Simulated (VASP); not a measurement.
# Al in VASP: relaxation of the atoms with PBE

Aim: the relaxation of the atoms of Al with PBE.

Everything below comes from runs of VASP 6.6.1. Logs are shortened: lines on timing, memory, paths and dates and some standing lists are left out, and cuts for length are marked.

### Step 1. The slab as given

The cell holds a slab with vacuum, 9 atoms: a = 2.857 Å, b = 2.857 Å, c = 33.660 Å, α = 90.00°, β = 90.00°, γ = 60.00°.

The cell was built by a generator and needn't be a form met in nature.

### Step 2. Relaxation of the atoms, PBE

The input, INCAR:

```
PREC = Accurate
ENCUT = 520
EDIFF = 1E-6
ISMEAR = 1
SIGMA = 0.2
LREAL = F
LASPH = T
NELM = 80
ALGO = Normal
ISIF = 2
LWAVE = F
LCHARG = F
GGA = PE
IBRION = 2
NSW = 40
EDIFFG = -0.01
KPAR = 8
```

The input, KPOINTS:

```
regular mesh
0
Gamma
  18 18 1
```

The input, POSCAR:

```
Al
1.0
    2.8567113960      0.0000000000      0.0000000000
    1.4283556980      2.4739846402      0.0000000000
    0.0000000000      0.0000000000     33.6599607002
Al
9
Direct
    0.3333333333      0.3333333333      0.2228166594
    0.6666666667      0.6666666667      0.2921124946
    0.0000000000      0.0000000000      0.3614083297
    0.3333333333      0.3333333333      0.4307041649
    0.6666666667      0.6666666667      0.5000000000
    0.0000000000      0.0000000000      0.5692958351
    0.3333333333      0.3333333333      0.6385916703
    0.6666666667      0.6666666667      0.7078875054
    0.0000000000      0.0000000000      0.7771833406
```

Potentials or basis: VASP PAW PBE potentials, release 64 (Al).

Run with:

```sh
> cat potpaw_PBE.64/Al/POTCAR > POTCAR
> mpirun -np 8 vasp_std > vasp.out
```

OUTCAR:

```text
PREC = Accurate
   ENCUT = 520
   EDIFF = 1E-6
   ISMEAR = 1
   LREAL = F
   LASPH = T
   NELM = 80
   ISIF = 2
   GGA = PE
   IBRION = 2
   NSW = 40
   EDIFFG = -0.01

 ion  position               nearest neighbor table
   1  0.333  0.333  0.223-   2 2.86   2 2.86   2 2.86
   2  0.667  0.667  0.292-   3 2.86   3 2.86   3 2.86   1 2.86   1 2.86   1 2.86
   3  0.000  0.000  0.361-   2 2.86   2 2.86   2 2.86   4 2.86   4 2.86   4 2.86
   4  0.333  0.333  0.431-   5 2.86   5 2.86   5 2.86   3 2.86   3 2.86   3 2.86
   5  0.667  0.667  0.500-   4 2.86   4 2.86   6 2.86   6 2.86   6 2.86   4 2.86
   6  0.000  0.000  0.569-   5 2.86   5 2.86   5 2.86   7 2.86   7 2.86   7 2.86
   7  0.333  0.333  0.639-   8 2.86   8 2.86   8 2.86   6 2.86   6 2.86   6 2.86
   8  0.667  0.667  0.708-   7 2.86   7 2.86   7 2.86   9 2.86   9 2.86   9 2.86
   9  0.000  0.000  0.777-   8 2.86   8 2.86   8 2.86

  LATTYP: Found a hexagonal cell.
 ALAT       =     2.8567113960
 C/A-ratio  =    11.7827655771

  Lattice vectors:

 A1 = (  -1.4283556980,  -2.4739846402,   0.0000000000)
 A2 = (   2.8567113960,   0.0000000000,   0.0000000000)
 A3 = (   0.0000000000,   0.0000000000,  33.6599607002)

Analysis of symmetry for initial positions (statically):
=====================================================================
 Subroutine PRICEL returns:
 Original cell was already a primitive cell.

 Routine SETGRP: Setting up the symmetry group for a
 hexagonal supercell.

 Subroutine GETGRP returns: Found 12 space group operations
 (whereof  6 operations were pure point group operations)
 out of a pool of 24 trial point group operations.

The static configuration has the point symmetry C_3v.
 The point group associated with its full space group is D_3d.

Analysis of symmetry for dynamics (positions and initial velocities):
=====================================================================
 Subroutine PRICEL returns:
 Original cell was already a primitive cell.

 Routine SETGRP: Setting up the symmetry group for a
 hexagonal supercell.

 Subroutine GETGRP returns: Found 12 space group operations
 (whereof  6 operations were pure point group operations)
 out of a pool of 24 trial point group operations.

The dynamic configuration has the point symmetry C_3v.
 The point group associated with its full space group is D_3d.

 Subroutine INISYM returns: Found 12 space group operations
 (whereof  6 operations are pure point group operations),
 and found     1 'primitive' translations

----------------------------------------------------------------------------------------

                                     Primitive cell

  volume of cell :     237.8904

  direct lattice vectors                    reciprocal lattice vectors
     2.856711396  0.000000000  0.000000000     0.350052862 -0.202103114  0.000000000
     1.428355698  2.473984640  0.000000000     0.000000000  0.404206228  0.000000000
     0.000000000  0.000000000 33.659960700     0.000000000  0.000000000  0.029708888

  length of vectors
     2.856711396  2.856711396 33.659960700     0.404206228  0.404206228  0.029708888

  position of ions in fractional coordinates (direct lattice)
     0.333333333  0.333333333  0.222816659
     0.666666667  0.666666667  0.292112495
     0.000000000  0.000000000  0.361408330
     0.333333333  0.333333333  0.430704165
     0.666666667  0.666666667  0.500000000
     0.000000000  0.000000000  0.569295835
     0.333333333  0.333333333  0.638591670
     0.666666667  0.666666667  0.707887505
     0.000000000  0.000000000  0.777183341

  ion indices of the primitive-cell ions
   primitive index   ion index
                 1           1
                 2           2
                 3           3
                 4           4
                 5           5
                 6           6
                 7           7
                 8           8
                 9           9

----------------------------------------------------------------------------------------

 KPOINTS: regular mesh

Automatic generation of k-mesh.
 Grid dimensions read from file:
 generate k-points for:   18   18    1

 Generating k-lattice:

  Cartesian coordinates                     Fractional coordinates (reciprocal lattice)
     0.019447381 -0.011227951  0.000000000     0.055555556 -0.000000000  0.000000000
     0.000000000  0.022455902  0.000000000     0.000000000  0.055555556  0.000000000
     0.000000000  0.000000000  0.029708888     0.000000000  0.000000000  1.000000000

  Length of vectors
     0.022455902  0.022455902  0.029708888

  Shift w.r.t. Gamma in fractional coordinates (k-lattice)
     0.000000000  0.000000000  0.000000000

 Subroutine IBZKPT returns following result:
 ===========================================

 Found     37 irreducible k-points:

 Following reciprocal coordinates:
            Coordinates               Weight
  0.000000  0.000000  0.000000      1.000000
  0.055556  0.000000  0.000000      6.000000
  0.111111  0.000000  0.000000      6.000000
  0.166667  0.000000  0.000000      6.000000
  0.222222 -0.000000  0.000000      6.000000
  0.277778  0.000000  0.000000      6.000000
[... 16 lines left out ...]
  0.444444  0.111111  0.000000     12.000000
  0.500000  0.111111  0.000000     12.000000
 [... further k-points ...]
   k-points           NKPTS =     37   k-points in BZ     NKDIM =     37   number of bands    NBANDS=     18
   number of dos      NEDOS =    301   number of ions     NIONS =      9
   total plane-waves  NPLWV = 144000
   dimension x,y,z NGX =    24 NGY =   24 NGZ =  250
   dimension x,y,z NGXF=    48 NGYF=   48 NGZF=  500
   ions per type =               9
   NGX,Y,Z   is equivalent  to a cutoff of  13.97, 13.97, 12.35 a.u.
   NGXF,Y,Z  is equivalent  to a cutoff of  27.93, 27.93, 24.69 a.u.
 SYSTEM =  unknown system
   PREC   = accura    normal or accurate (medium, high low for compatibility)
   ISTART =      0    job   : 0-new  1-cont  2-samecut
   ICHARG =      2    charge: 1-file 2-atom 10-const
   ISPIN  =      1    spin polarized calculation?
   LNONCOLLINEAR =      F non collinear calculations
   LSORBIT =      F    spin-orbit coupling
   LASPH  =      T    aspherical Exc in radial PAW
   ENCUT  =  520.0 eV  38.22 Ry    6.18 a.u.   5.31  5.31 62.59*2*pi/ulx,y,z
   NELM   =     80;   NELMIN=  2; NELMDL= -5     # of ELM steps
   EDIFF  = 0.1E-05   stopping-criterion for ELM
   LREAL  =      F    real-space projection
   EDIFFG = -.1E-01   stopping-criterion for IOM
   NSW    =     40    number of steps for IOM
   IBRION =      2    ionic relax: 0-MD 1-quasi-New 2-CG
   NFREE  =      1    steps in history (QN), initial steepest desc. (CG)
   ISIF   =      2    stress and relaxation
   ISYM   =      2    0-nonsym 1-usesym 2-fastsym
   POTIM  = 0.5000    time-step for ionic-motion
   TEBEG  =    0.0;   TEEND  =   0.0 temperature during run
   PSTRESS=    0.0 pullay stress
   NELECT =      27.0000    total number of electrons
   NUPDOWN=      -1.0000    fix difference up-down
   EMIN   =  10.00;   EMAX   =-10.00  energy-range for DOS
   EFERMI =   0.00;   METHOD = LEGACY
   ISMEAR =     1;   SIGMA  =   0.20  broadening in eV -4-tet -1-fermi 0-gaus
   EFERMI_NEDOS =   21; number of points for ismear=-14 and -15
   IALGO  =     38    algorithm
   IMIX   =      4    mixing-type and parameters
     AMIX     =   0.40;   BMIX     =  1.00
     AMIX_MAG =   1.60;   BMIX_MAG =  1.00
  volume/ion in A,a.u.               =      26.43       178.37
  Fermi-wavevector in a.u.,A,eV,Ry     =   0.792630  1.497853  8.548025  0.628262
  Thomas-Fermi vector in A             =   1.898406
   LORBIT       =      0    0 simple, 1 ext, 2 COOP (PROOUT), +10 PAW based schemes
   GGA     = PE    functional components
   LHFCALC =     F    Hartree Fock is set to
   AEXX    =    0.0000 exact exchange contribution
   IVDW    =     0    specifies the selected vdW correction
   LEPSILON=     F    determine dielectric tensor
   LRPA    =     F    only Hartree local field effects (RPA)
 conjugate gradient relaxation of ions
 non-spin polarized calculation
 Methfessel and Paxton  Order N= 1 SIGMA  =   0.20
  energy-cutoff  :      520.00
  volume of cell :      237.89
 maximum number of plane-waves:      6454
 NGX is ok and might be reduce to    24
   NGX = 11   NGY = 11   NGZ =125

--------------------------------------- Ionic step        1  -------------------------------------------

 number of electron      27.0000000 magnetization

 Free energy of the ion-electron system (eV)
  ---------------------------------------------------
  ext. energy  EPLUGINS =         0.00000000
  ---------------------------------------------------
  free energy    TOTEN  =       -33.00193727 eV

  energy without entropy =      -33.00497390  energy(sigma->0) =      -33.00294948

------------------------ aborting loop because EDIFF is reached ----------------------------------------

  FORCE on cell =-STRESS in cart. coord.  units (eV):
  Direction    XX          YY          ZZ          XY          YZ          ZX
  --------------------------------------------------------------------------------------
  -------------------------------------------------------------------------------------
  Total       -1.2063667     -1.2063667      0.1566440      0.0000000      0.0000000      0.0000000
  in kB       -8.1248051     -8.1248051      1.0549876      0.0000000      0.0000000      0.0000000
  external PRESSURE =      -5.0648742 kB  Pullay stress =       0.0000000 kB
[... 200 lines left out ...]
  energy  without entropy=      -33.0063810313  energy(sigma->0) =      -33.00453197

--------------------------------------- Ionic step        6  -------------------------------------------

 number of electron      27.0000000 magnetization

 Free energy of the ion-electron system (eV)
  ---------------------------------------------------
  ext. energy  EPLUGINS =         0.00000000
  ---------------------------------------------------
  free energy    TOTEN  =       -33.00364516 eV

  energy without entropy =      -33.00632117  energy(sigma->0) =      -33.00453717

 E-fermi :   3.4862     XC(G=0):  -6.9201

 val. band max:        3.4746742430   @ k =  -0.4444   0.2222   0.0000
 cond. band min:       3.5004828852   @ k =   0.5000   0.2222   0.0000
 fundamental gap:      0.0258086422
 Fermi energy:         3.4862077995

 k-point     1 :       0.0000    0.0000    0.0000
  band No.  band energies     occupation
      1      -7.5493      2.00000
      2      -7.3187      2.00000
      3      -6.9255      2.00000
      4      -6.3820      2.00000
      5      -5.7153      2.00000
      6      -4.9217      2.00000
[... 10 lines left out ...]
     17       7.6411      0.00000
     18       8.9979      0.00000
[... 466 lines left out ...]
      2      -2.4144      2.00000
      3      -2.0349      2.00000
      4      -1.5115      2.00000
      5      -0.8750      2.00000
      6      -0.1680      2.00000
[... 10 lines left out ...]
     17       4.2179     -0.00000
     18       4.4528     -0.00000

 [... further k-points ...]

------------------------ aborting loop because EDIFF is reached ----------------------------------------

  FORCE on cell =-STRESS in cart. coord.  units (eV):
  Direction    XX          YY          ZZ          XY          YZ          ZX
  --------------------------------------------------------------------------------------
  -------------------------------------------------------------------------------------
  Total       -1.2269890     -1.2269890      0.0201822      0.0000000     -0.0000000      0.0000000
  in kB       -8.2636950     -8.2636950      0.1359259      0.0000000     -0.0000000      0.0000000
  external PRESSURE =      -5.4638213 kB  Pullay stress =       0.0000000 kB
[... 24 lines left out ...]
  FREE ENERGIE OF THE ION-ELECTRON SYSTEM (eV)
  ---------------------------------------------------
  free  energy   TOTEN  =       -33.0036451640 eV

  energy  without entropy=      -33.0063211745  energy(sigma->0) =      -33.00453717

 reached required accuracy - stopping structural energy minimisation
```

Run time: 79 s. Hardware: 8 MPI ranks of AMD EPYC 9R45 (Zen 5), shared host; peak memory 0.45 GiB.

Results:

- Free energy: -33.0036 eV
- Energy gained by relaxing: 0.2 meV/atom
- Ionic steps: 6
- Largest force after relaxing: 0.006 eV/Å

Forces on the atoms (eV/Å):
```
Al   0.000  0.000 -0.003
Al   0.000  0.000  0.000
Al   0.000  0.000  0.000
Al   0.000  0.000  0.006
Al   0.000  0.000  0.000
Al   0.000  0.000 -0.006
Al   0.000  0.000  0.000
Al   0.000  0.000  0.000
Al   0.000  0.000  0.003
```

The path:
```tsv
step	energy change (eV)	largest force (eV/Å)	pressure (GPa)
1	0.0000	0.0923	-0.51
2	-0.0011	0.0542	-0.52
3	-0.0016	0.0160	-0.54
4	-0.0016	0.0148	-0.53
5	-0.0017	0.0101	-0.54
6	-0.0017	0.0058	-0.55
```

Final structure:
```yaml
crystal:
  lattice:
    - [2.85671, 0.00000, 0.00000]
    - [1.42836, 2.47398, 0.00000]
    - [0.00000, 0.00000, 33.65996]
  atoms:
    - { symbol: Al, position: [0.33333, 0.33333, 0.22255] }
    - { symbol: Al, position: [0.66667, 0.66667, 0.29245] }
    - { symbol: Al, position: [0.00000, 0.00000, 0.36134] }
    - { symbol: Al, position: [0.33333, 0.33333, 0.43072] }
    - { symbol: Al, position: [0.66667, 0.66667, 0.50000] }
    - { symbol: Al, position: [0.00000, 0.00000, 0.56928] }
    - { symbol: Al, position: [0.33333, 0.33333, 0.63866] }
    - { symbol: Al, position: [0.66667, 0.66667, 0.70755] }
    - { symbol: Al, position: [0.00000, 0.00000, 0.77745] }
```

Levels at points of the mesh, in eV from the Fermi level:
| k point | band 9 | band 10 | band 11 | band 12 | band 13 | band 14 | band 15 | band 16 | band 17 | band 18 |
| --- | --- | --- | --- | --- | --- | --- | --- | --- | --- | --- |
| (0.00, 0.00, 0.00) | -5.14 | -3.97 | -2.51 | -1.03 | 0.47 | 1.92 | 3.11 | 3.95 | 4.15 | 5.51 |
| (0.50, 0.00, 0.00) | -3.45 | -3.36 | -2.86 | -2.38 | -1.65 | -1.35 | -0.54 | -0.46 | 0.70 | 0.72 |

Caveat: the bands computed are all filled at some k points, so no gap is given.

A second look at the settings:

The output of the VASP run above holds a warning:

```
Your highest band is occupied at some k-points! Unless you are
performing a calculation for an insulator or semiconductor, without
unoccupied bands, you have included TOO FEW BANDS!! Please increase
the parameter NBANDS in file INCAR to ensure that the highest band
is unoccupied at all k-points. It is always recommended to include
a few unoccupied bands to accelerate the convergence of
molecular-dynamics runs (even for insulators or semiconductors),
since the presence of unoccupied bands improves wavefunction
prediction and helps to suppress 'band-crossings'.
```

With 18 bands the highest one wasn't always empty. A run without an empty band can't tell whether further states should be occupied, and if they should, its results are off.

So the calculation was run again with this line in the INCAR, and nothing else changed:

```
NBANDS = 26
```

The warning no longer appears.

|  | first run | second run |
| --- | --- | --- |
| energy per atom, σ → 0 (eV) | -3.6672 | -3.6672 |
| pressure (GPa) | -0.55 | -0.55 |

Here the values hardly move, which could only be known by checking.

Both runs used VASP 6.6.1, the later one in a build with local bug fixes. The second took 9.4 min on one core of an Intel Xeon 6975P-C, on a shared host.
